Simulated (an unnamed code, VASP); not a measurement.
# WS2: VASP beside the unnamed code, part 2 of 2

Wanted: the spread between two codes on one cell, functional and k mesh. Of the first pair: The structure shown is the start of the unnamed-code relaxation below; VASP solves that cell, so the two are compared at the walk's first step.

VASP 6.6.1 and the unnamed code.

So far: Starting point; the unnamed code: relaxation, PBE; VASP: single point, PBE, start cell, pair 1.

### 3. VASP: single point, PBE, start cell, pair 1 (continued)

Level of this step: PBE, no spin polarisation; plane waves and PAW (W, S) (VASP).

Numbers of over 12 decimals in the logs are rounded to 6 here.

Parts of OUTCAR (step 3):

```text
ion  position               nearest neighbor table
   1  0.667  0.667  0.317-   3 2.43   3 2.43   3 2.43   2 2.44   2 2.44   2 2.44
   2  0.000  0.000  0.265-   1 2.44   1 2.44   1 2.44
   3  0.000  0.000  0.369-   1 2.43   1 2.43   1 2.43

  LATTYP: Found a hexagonal cell.
 ALAT       =     3.2225059482
 C/A-ratio  =     9.3356513483

 Subroutine GETGRP returns: Found  6 space group operations
 (whereof  6 operations were pure point group operations)

The static configuration has the point symmetry C_3v.

 Found     14 irreducible k-points:

   k-points           NKPTS =     14   k-points in BZ     NKDIM =     14   number of bands    NBANDS=     15

   dimension x,y,z NGX =    24 NGY =   24 NGZ =  224
   dimension x,y,z NGXF=    48 NGYF=   48 NGZF=  448

   ENCUT  =  520.0 eV  38.22 Ry    6.18 a.u.   5.99  5.99 55.94*2*pi/ulx,y,z

   NELECT =      18.0000    total number of electrons

 k-points in reciprocal lattice and weights: Automatic mesh
   0.00000000  0.00000000  0.00000000       0.010
   0.10000000 -0.00000000  0.00000000       0.060
   0.20000000 -0.00000000  0.00000000       0.060
   0.30000000 -0.00000000  0.00000000       0.060
   0.40000000 -0.00000000  0.00000000       0.060
   0.50000000  0.00000000  0.00000000       0.030
   0.20000000  0.10000000  0.00000000       0.060
   0.30000000  0.10000000  0.00000000       0.120
   0.40000000  0.10000000  0.00000000       0.120
[...]
-0.40000000  0.20000000  0.00000000       0.060
  -0.40000000  0.30000000  0.00000000       0.060

 dipolmoment           0.000000      0.000000      0.000134 electrons x Angstroem

 average (electrostatic) potential at core
       1 -49.2959       2 -94.9084       3 -94.9112

 E-fermi :  -2.5421

 k-point     1 :       0.0000    0.0000    0.0000
  band No.  band energies     occupation
    ...
      5      -6.2975      2.00000
      6      -5.4592      2.00000
      7      -5.1064      2.00000
      8      -5.1064      2.00000
      9      -3.4400      2.00000
     10      -0.6802      0.00000
     11      -0.6802      0.00000
     12      -0.5298      0.00000
     13      -0.5298      0.00000
     14       1.4225      0.00000
    ...

 k-point     2 :       0.1000   -0.0000    0.0000
  band No.  band energies     occupation
    ...
      5      -6.1470      2.00000
      6      -6.0066      2.00000
      7      -5.3440      2.00000
      8      -4.8351      2.00000
      9      -3.5420      2.00000
     10      -0.8630      0.00000
     11      -0.7953      0.00000
     12      -0.6656      0.00000
     13      -0.3975      0.00000
     14       1.8643      0.00000
    ...

 k-point     3 :       0.2000   -0.0000    0.0000
  band No.  band energies     occupation
    ...
      5      -6.7891      2.00000
      6      -5.8568      2.00000
      7      -5.7460      2.00000
      8      -4.9128      2.00000
      9      -3.9673      2.00000
     10      -1.1840      0.00000
     11      -0.9230      0.00000
     12      -0.6563      0.00000
     13       0.1923      0.00000
     14       2.5048      0.00000
    ...

  Total       -1.5617657     -1.5617666     -0.9710985     -0.0000003      0.0000000     -0.0000000
  in kB       -9.2484757     -9.2484811     -5.7506584     -0.0000017      0.0000000     -0.0000000
  external PRESSURE =      -8.0825384 kB  Pullay stress =       0.0000000 kB

  energy-cutoff  :      520.00
  volume of cell :      270.56
      direct lattice vectors                 reciprocal lattice vectors
     3.222505000  0.000000000  0.000000000     0.310317595 -0.179161951  0.000000000
     1.611253000  2.790772000  0.000000000     0.000000000  0.358323790  0.000000000
     0.000000000  0.000000000 30.084192000     0.000000000  0.000000000  0.033240048

 POSITION                                       TOTAL-FORCE (eV/Angst)
 -----------------------------------------------------------------------------------
      3.22251      1.86051      9.54371         0.000000      0.000000     -0.094528
      0.00000      0.00000      7.96953         0.000000     -0.000000      0.347858
      0.00000      0.00000     11.11162        -0.000000     -0.000000     -0.253330
 -----------------------------------------------------------------------------------
    total drift:                               -0.000002      0.000004     -0.000073

  FREE ENERGIE OF THE ION-ELECTRON SYSTEM (eV)
  ---------------------------------------------------
  free  energy   TOTEN  =       -23.7041820307 eV

  energy  without entropy=      -23.7041820294  energy(sigma->0) =      -23.70418203

 vacuum level on the upper side and lower side of the slab         2.262         2.260

 total charge
# of ion       s       p       d       tot
------------------------------------------
    1        0.549   0.671   4.162   5.382
    2        1.358   2.344   0.000   3.703
    3        1.358   2.347   0.000   3.705
--------------------------------------------------
tot          3.265   5.363   4.162  12.789

[... 3 further parts left out ...]
```

This run has no spin polarisation, so a moment on W, if there is one, isn't seen. The gap is read on the k-mesh alone, so it is an upper bound where the band edges lie off the mesh. The data set W keeps the semicore shell frozen, which is cheaper and a little less accurate.

### 4. Comparison

Known differences besides the potentials themselves: the unnamed code cuts the interaction across the vacuum, VASP repeats the sheet with a dipole correction (LDIPOL); the data sets hold 26 valence electrons in the unnamed code (on its default PAW (the set named soft_2) files) and 18 in VASP; the cutoff is 420 eV in the unnamed code and 520 eV in VASP. Total energies have different zeros and are not compared.

Forces (eV/Å; atoms numbered as in POSCAR):

```tsv
atom	unnamed code x, y, z	VASP x, y, z
W1	0.000, 0.000, -0.094	0.000, 0.000, -0.095
S2	0.000, 0.000, 0.277	0.000, 0.000, 0.348
S3	0.000, 0.000, -0.182	0.000, 0.000, -0.253
```

The forces differ by 34 meV/Å r.m.s., which is 22.9 % of the r.m.s. force of 0.147 eV/Å (both taken over all components). Where the cell holds vacuum, a pressure given here is an average over it and none of the material.

### 5. The unnamed code: relaxation, PBE

This run makes the geometry at which the two programs are then compared.

The structure compared here is the end of the unnamed-code relaxation.

This is the run of step 2 again, met here at its other cell.

### 6. VASP: single point, PBE, relaxed cell, pair 2

The same cell, functional, mesh and smearing now go to VASP, with its own data sets.

File INCAR:

```
SYSTEM = WS2
PREC = Accurate
ENCUT = 520
EDIFF = 1E-06
NELM = 120
ISMEAR = -1
SIGMA = 0.05
LREAL = .FALSE.
ALGO = Normal
GGA = PE
NBANDS = 15
LASPH = .TRUE.
LORBIT = 11
LWAVE = .FALSE.
LCHARG = .FALSE.
ISIF = 2
LDIPOL = .TRUE.
IDIPOL = 3
DIPOL = 0.5 0.5 0.317
LVHAR = .TRUE.
GGA_COMPAT = .FALSE.
EFERMI = MIDGAP
NELMDL = -8
KPAR = 2
```

File POSCAR:

```
WS2
1.0
    3.1883564018     -0.0000000029      0.0000000000
    1.5941782034      2.7611976389      0.0000000000
    0.0000000000      0.0000000000     30.0841920470
W S
1 2
Direct
    0.6666666667      0.6666666667      0.3171640539
    0.0000000000      0.0000000000      0.2649801276
    0.0000000000      0.0000000000      0.3693475771
```

File KPOINTS:

```
Automatic mesh
0
Gamma
10 10 1
0 0 0
```

The projector-augmented-wave data sets are W and S (PBE family, release 64).

Started as:

```sh
> mpirun -np 2 vasp_std
```

The log of the run:

```text
[... set-up lines as in an earlier step ...]
 entering main loop
       N       E                     dE             d eps       ncg     rms          rms(c)
DAV:   1     0.140580359903E+03    0.14058E+03   -0.57673E+03   420   0.848E+02
DAV:   2    -0.721117824643E+01   -0.14779E+03   -0.13795E+03   765   0.162E+02
DAV:   3    -0.248518346159E+02   -0.17641E+02   -0.17500E+02   602   0.714E+01
DAV:   4    -0.252027113692E+02   -0.35088E+00   -0.34931E+00   533   0.126E+01
[...]
DAV:  24    -0.237238311618E+02   -0.21492E-05   -0.59439E-08   462   0.649E-04    0.229E-04
DAV:  25    -0.237238326753E+02   -0.15135E-05   -0.31665E-08   406   0.535E-04    0.128E-04
DAV:  26    -0.237238334620E+02   -0.78669E-06   -0.19115E-08   392   0.371E-04
   1 F= -.23723833E+02 E0= -.23723833E+02  d E =-.296941E-09
```

Parts of OUTCAR (step 6):

```text
  Total       -0.2636581     -0.2636581     -0.1709590      0.0000000      0.0000000      0.0000000
  in kB       -1.5949568     -1.5949568     -1.0341889      0.0000000      0.0000000      0.0000000
  external PRESSURE =      -1.4080342 kB  Pullay stress =       0.0000000 kB

 POSITION                                       TOTAL-FORCE (eV/Angst)
 -----------------------------------------------------------------------------------
      3.18836      1.84080      9.54162        -0.000000     -0.000000     -0.000000
      0.00000      0.00000      7.97171         0.000000      0.000000      0.046043
      0.00000      0.00000     11.11152         0.000000      0.000000     -0.046043
 -----------------------------------------------------------------------------------
    total drift:                                0.000000      0.000000      0.011125

  FREE ENERGIE OF THE ION-ELECTRON SYSTEM (eV)
  ---------------------------------------------------
  free  energy   TOTEN  =       -23.7238334620 eV

  energy  without entropy=      -23.7238334617  energy(sigma->0) =      -23.72383346

[... 1 part as in an earlier step ...]

[... 2 further parts left out ...]
[key lines of the parts left out:]
E-fermi :  -2.4642
```

### 7. Side by side

What differs besides the data sets and the points named for the pairs above, as far as they apply: the data sets hold 26 valence electrons in the unnamed code (on its default PAW (the set named soft_2) files) and 18 in VASP. Total energies have different zeros and are not compared.

The two programs side by side:

```tsv
quantity	unnamed code	VASP	difference
gap on the k mesh (eV)	2.029	2.038	-0.008
```

Forces (eV/Å; atoms numbered as in POSCAR):

```tsv
atom	unnamed code x, y, z	VASP x, y, z
W1	0.000, 0.000, 0.000	0.000, 0.000, 0.000
S2	0.000, 0.000, -0.018	0.000, 0.000, 0.046
S3	0.000, 0.000, 0.018	0.000, 0.000, -0.046
```

The forces differ by 30 meV/Å r.m.s., which is 138.6 % of the r.m.s. force of 0.022 eV/Å (both taken over all components). A gap on the mesh is an upper bound, since the band edges may lie between its points; neither run holds spin-orbit coupling, which can move the band edges of a compound of W. Where the cell holds vacuum, a pressure given here is an average over it and none of the material.

### 8. Outcome

| Property | Result |
| --- | --- |
| r.m.s. force difference (single point, PBE, start cell, pair 1) | 34 meV/Å |
| r.m.s. force difference (single point, PBE, relaxed cell, pair 2) | 30 meV/Å |

In words: The r.m.s. force difference is 34 meV/Å (single point, PBE, start cell, pair 1), beyond the 12 meV/Å picked in this series as the mark of a large difference. The data sets hold unlike numbers of valence electrons (26 in the unnamed code and 18 in VASP), so part of the differences may come from the potentials. What causes the difference of the single point, PBE, start cell, pair 1 pair stays open here. What causes the difference of the single point, PBE, relaxed cell, pair 2 pair stays open here. 1 further pair of this series is not shown here. How closely two codes agree says nothing of how well the functional describes the real material.

[Lines on the potential files, build, host, timing and source positions are cut from VASP's logs without a mark.]

[Logs are printed without paths, hosts, clocks, repeated set-up lines and the standing remarks that a program may print on its own settings, such as how far it seeks lower states.]

[Hosts, paths, dates, database ids (printed as entryN), source tags and the programs' standing remarks are cut or masked in the printed files.]

[VASP runs that did not converge can be left out without a line of their own.]
